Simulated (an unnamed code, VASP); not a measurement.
# PtSe2 in two plane-wave programs

One calculation is typed for both programs; each brings its own data sets. How far apart do they land? The cell is taken from a series of runs on this material, whose earlier steps may have relaxed, scaled, displaced or heated it; both programs get it as it stands.

Calculated with the unnamed code; plane waves, with VASP 6.6.1 beside it; PBE.

**1. Set-up**

The cell holds 3 atoms: 1 Pt and 2 Se. Its edges and angles: a = 3.781 Å, b = 3.673 Å, c = 30.460 Å, α = 90.0°, β = 90.0°, γ = 121.0°. Vacuum lies along c.

**2. The unnamed code: zone-centre phonons, PBE**

The unnamed code runs on its PAW soft_1 files.

Second derivatives magnify differences that forces hide, and they need a tight electronic threshold.

input.yaml

```yaml
crystal:
  lattice:
    - [3.7810783671, 0.0, 0.0]
    - [-1.8905391835, 3.1485672303, 0.0]
    - [0.0, 0.0, 30.46]
  atoms:
    - { symbol: Pt, position: [0.3262644751, 0.6525289502, 0.3282994091] }
    - { symbol: Se, position: [0.6702010958, 0.3404021917, 0.3751948214] }
    - { symbol: Se, position: [0.6702010958, 0.3404021917, 0.2814039968] }
  periodic: [true, true, false]
kpoints:
  mp_grid: { grid: [15, 15, 1] }
hamiltonian:
  xc: pbe
  pseudopotentials: { kind: paw, paw: { folder: soft_1 } }
scf:
  occupations: { method: methfessel_paxton, width: 0.2 }
output:
  eigenvalues: true
phonons:
  method: dfpt
```

The run is started by

```sh
dft run input.yaml --threads 4 --pin off --max-ram 16384MiB --backend cpu --events-out ev --progress --plain --runs-dir out
```

Numbers of over 12 decimals in the logs are rounded to 6 here.

What it wrote:

```text
Warning: crystal.symmetry: narrowed to the stabiliser of the run's FFT grids — unitary ops 4 → 2. A phonons.method: dfpt run fills in the rows of the dynamical matrix that it does not solve by its symmetry operations, which is exact only for operations that map its FFT grids onto themselves: filled in by any other, the frequencies could depend on the order in which like atoms are typed, or, by more than the grids' own error, on where the crystal sits among the grids' points. Excluded: 2 operations. The run can therefore solve more perturbations, solve them on more k-points, or both, and cost more. [rest of the remark cut]
Engine: dft, aarch64-unknown-linux-gnu
Pseudopotentials: kind: paw
Pseudopotential: Pt, paw, valence charge 18, recommended cutoff 420 eV (normal), soft_1/Pt.paw
Pseudopotential: Se, paw, valence charge 16, recommended cutoff 420 eV (normal), soft_1/Se.paw
Functional definition: PBE
  parameter kappa = 0.804
  parameter beta = 0.066725
  exchange = pbe_x(kappa = kappa, mu = beta*pi^2/3)
  correlation = pbe_c(beta = beta)
Crystal: 3 atoms, lattice volume = 362.626 Å³
Basis set: ecut = 420 eV, 7081 PW (Γ), exchange–correlation on 54×54×432 points (8 copies of the dense FFT grid, shifted against one another)
Bands: 30, of which v1, the nominal top of the filled ones, is band 25 counted from 1 (24 counted from 0)
Symmetry: 4 space group operations
k-points: 64 of 225 (irreducible under 2 space group operations, time reversal used)
Non-local potential: Pt, projectors of the file, l = 0: 3, l = 1: 2, l = 2: 2, l = 3: 1
Non-local potential: Se, projectors of the file, l = 0: 2, l = 1: 2, l = 2: 3, l = 3: 1
PAW form: soft (Blöchl's): semilocal exchange-correlation on the pseudo side does not see the compensation charge
PAW one-centre angular grid: Pt, 590 points (default); XC on 64 Gauss nodes
PAW one-centre angular grid: Se, 590 points (default); XC on 64 Gauss nodes
Initial density: superposition of atomic densities (neutral atoms: chi_scale 0, normalization atom)
Initial wavefunctions: pseudopotential atomic-orbital guess
Functional: x = pbe(κ = 0.804, μ = 0.219515), c = pbe(β = 0.066725)
SCF iter   1: F=—  HF=-23463.202829 eV  |F-HF|=—  |Δ(HF+E_count)|=         —  Δρ=2.73e-2  dr2=2.94e0  ethr=3.10e-3  ⟨swp⟩=11.3  Hψ=10905  notcnv=0
preconditioner: auto → LDOS  [metal: Δε(μ)=0.038 eV  Ē_g=8.746 eV  σ=0.200 eV  W_gap=0.16  n_scr=30 (ndim 8)  ℏωp=9.1 eV  f_vac=0.782  D(μ)=2.41/eV (n_scr^D=10)  β→1.0]
SCF iter   2: F=—  HF=-23462.756956 eV  |F-HF|=—  |Δ(HF+E_count)|=   4.46e-1  S|Δr|=    0.00e0  Δρ=8.05e-3  dr2=2.18e-1  ethr=3.10e-3  ⟨swp⟩=2.9  Hψ=5021  notcnv=0
SCF iter   3: F=—  HF=-23462.701552 eV  |F-HF|=—  |Δ(HF+E_count)|=   5.54e-2  S|Δr|=    0.00e0  Δρ=3.22e-3  dr2=4.82e-2  ethr=4.37e-4  ⟨swp⟩=3.0  Hψ=4473  notcnv=0
SCF iter   4: F=—  HF=-23462.687806 eV  |F-HF|=—  |Δ(HF+E_count)|=   1.37e-2  S|Δr|=    0.00e0  Δρ=1.10e-3  dr2=5.62e-3  ethr=9.64e-5  ⟨swp⟩=4.0  Hψ=5148  notcnv=0
SCF iter   5: F=—  HF=-23462.686806 eV  |F-HF|=—  |Δ(HF+E_count)|=   1.00e-3  S|Δr|=    0.00e0  Δρ=1.61e-4  dr2=1.09e-4  ethr=1.12e-5  ⟨swp⟩=2.6  Hψ=3208  notcnv=0
SCF iter   6: F=—  HF=-23462.686862 eV  |F-HF|=—  |Δ(HF+E_count)|=   5.62e-5  S|Δr|=    0.00e0  Δρ=3.90e-5  dr2=8.42e-6  ethr=2.19e-7  ⟨swp⟩=3.4  Hψ=4057  notcnv=0
SCF iter   7: F=—  HF=-23462.686866 eV  |F-HF|=—  |Δ(HF+E_count)|=   3.75e-6  S|Δr|=    0.00e0  Δρ=6.69e-6  dr2=2.02e-7  ethr=1.68e-8  ⟨swp⟩=3.0  Hψ=3267  notcnv=0
SCF iter   8: F=—  HF=-23462.686963 eV  |F-HF|=—  |Δ(HF+E_count)|=   9.78e-5  S|Δr|=    0.00e0  Δρ=1.84e-6  dr2=2.43e-8  ethr=4.03e-10  ⟨swp⟩=4.1  Hψ=4802  notcnv=0
SCF iter   9: F=—  HF=-23462.686964 eV  |F-HF|=—  |Δ(HF+E_count)|=   4.88e-8  S|Δr|=    0.00e0  Δρ=5.49e-7  dr2=3.40e-9  ethr=4.86e-11  ⟨swp⟩=3.6  Hψ=4237  notcnv=0
SCF iter  10: F=—  HF=-23462.686964 eV  |F-HF|=—  |Δ(HF+E_count)|=   1.70e-8  S|Δr|=    0.00e0  Δρ=2.04e-7  dr2=2.81e-10  ethr=6.79e-12  ⟨swp⟩=3.0  Hψ=3078  notcnv=0
SCF iter  11: F=—  HF=-23462.686964 eV  |F-HF|=—  |Δ(HF+E_count)|=    0.00e0  S|Δr|=    0.00e0  Δρ=7.51e-8  dr2=3.17e-11  ethr=1.00e-12  ⟨swp⟩=3.1  Hψ=3275  notcnv=0
SCF iter  12: F=-23462.686964 eV  HF=-23462.686964 eV  |F-HF|=3.64e-12  |Δ(HF+E_count)|=   1.48e-9  S|Δr|=    0.00e0  Δρ=1.36e-8  dr2=1.04e-12  ethr=1.00e-12  ⟨swp⟩=14.6  Hψ=13536  notcnv=0
SCF 1 converged in 12 iterations: F = -23462.686964 eV  dr2 = 1.04e-12
  greatest PAW one-centre occupation: 1.000 electrons in one spin orbital (limit 2), on the Pt atom at site 0 (counted from 0), in its partial waves of l = 0
DFPT response loops at Γ: preconditioner auto → none (partly filled bands, converged f_vac=0.785); β = 0.50; Broyden in place of MSR1
SCF converged after 12 iterations
Stability not checked: this state was not tested for a lower state beside it, because cold or Methfessel-Paxton smearing, or corrected tetrahedra, fill the levels in a way that the test cannot read (fill_not_monotonic; see scf.lower_state_search)
Free energy (F): -23462.686964 eV
Harris-Foulkes:  -23462.686964 eV  (|F-HF|=3.64e-12)
Internal energy: -23462.684883 eV  (E = F + TS)
E sigma→0 (E₀):  -23462.686443 eV
Entropy (-TS):   -0.002081 eV (-0.694 meV/atom)
Fermi energy:    -4.657181 eV
--- Per-component energies (eV) ---
  E_band       = -1841.038472
  E_kinetic    = 814.585547
  E_local      = -124944.817155  (includes V_loc(G=0)·N_el)
  E_nonlocal   = -502.795960
  E_hartree    = 61968.645353
  E_xc         = -400.215221
  E_vxc        = -449.015229  (∫ρ·V_xc dr)
  E_paw        = -13745.283047  (= ΣΔE_a)
  E_vpaw       = -696.286577  (= ΣTr[D̂ρ^β])
  E_aug_tail   = 0.000370  (compensation charges beyond the density's cutoff)
  E_ewald      = 53347.195231
  E_smearing   = -0.002081  (= −TS)
  E_closure    = 0.000000  (closes the sum)
  Σ components = -23462.686964   (vs F -23462.686964, Δ=0.00e0)
--- Band table (eV; the first three rows and the last of 64) ---
  k-point 0: bands = [... 21 lower, -7.0440, -5.8719, -4.2693, -4.1618, -4.0622, -3.8071, -2.3163, -0.4414, ... 1 higher]
  k-point 1: bands = [... 21 lower, -7.0904, -5.8196, -4.4478, -4.2599, -4.0496, -4.0216, -2.0015, -0.3774, ... 1 higher]
  k-point 2: bands = [... 21 lower, -7.2289, -5.7421, -4.7886, -4.5263, -4.4988, -3.9124, -1.3860 (-1.3860°), -0.1921, ... 1 higher]
  k-point 63: bands = [... 21 lower, -8.0576, -7.0748, -7.0299, -5.5593, -4.3405, -3.4492, -0.2840, 1.3628, ... 1 higher]
  ° read free of the cell's end (the report's vacuum.weakly_bound_levels)
--- Phonons (Γ-DFPT): 9 representative perturbations + reference, on 64 of 225 k-points (Σ response iterations 45) ---
  ASR residual: 5.310e-5 → 0.000e0 eV/Å²; symmetrization residual: 4.449e-5 eV/Å²
  The last average, over the group as it would stand without the narrowing to the FFT grids, took up to 1.890e-5 eV/Å² of the zone centre's force constants
  ASR residual per site (eV/Å²): 5.31e-5 1.45e-5 3.32e-5
  Γ frequencies (cm⁻¹): 0.00 0.00 0.00 90.10 98.77 101.49 106.36 126.13 189.56
  non-analytic LO–TO correction: not included (Born effective charges unavailable; polar crystals: no LO–TO splitting at Γ)
```

Wall time 4.5 min (4 threads of Arm Neoverse V1, shared host); peak memory 2.4 GiB.

Reading the cycles: dr2 is the Hartree energy of the density residual (eV), the measure of convergence; HF is the Harris–Foulkes estimate of the energy, which meets the free energy F at convergence.

(Continued in part 2 of 2.)

[Lines on the potential files, build, host, timing and source positions are cut from VASP's logs without a mark.]

[Logs are printed without paths, hosts, clocks, repeated set-up lines and the standing remarks that a program may print on its own settings, such as how far it seeks lower states.]

[Hosts, paths, dates, database ids (printed as entryN), source tags and the programs' standing remarks are cut or masked in the printed files.]

[VASP runs that did not converge can be left out without a line of their own.]
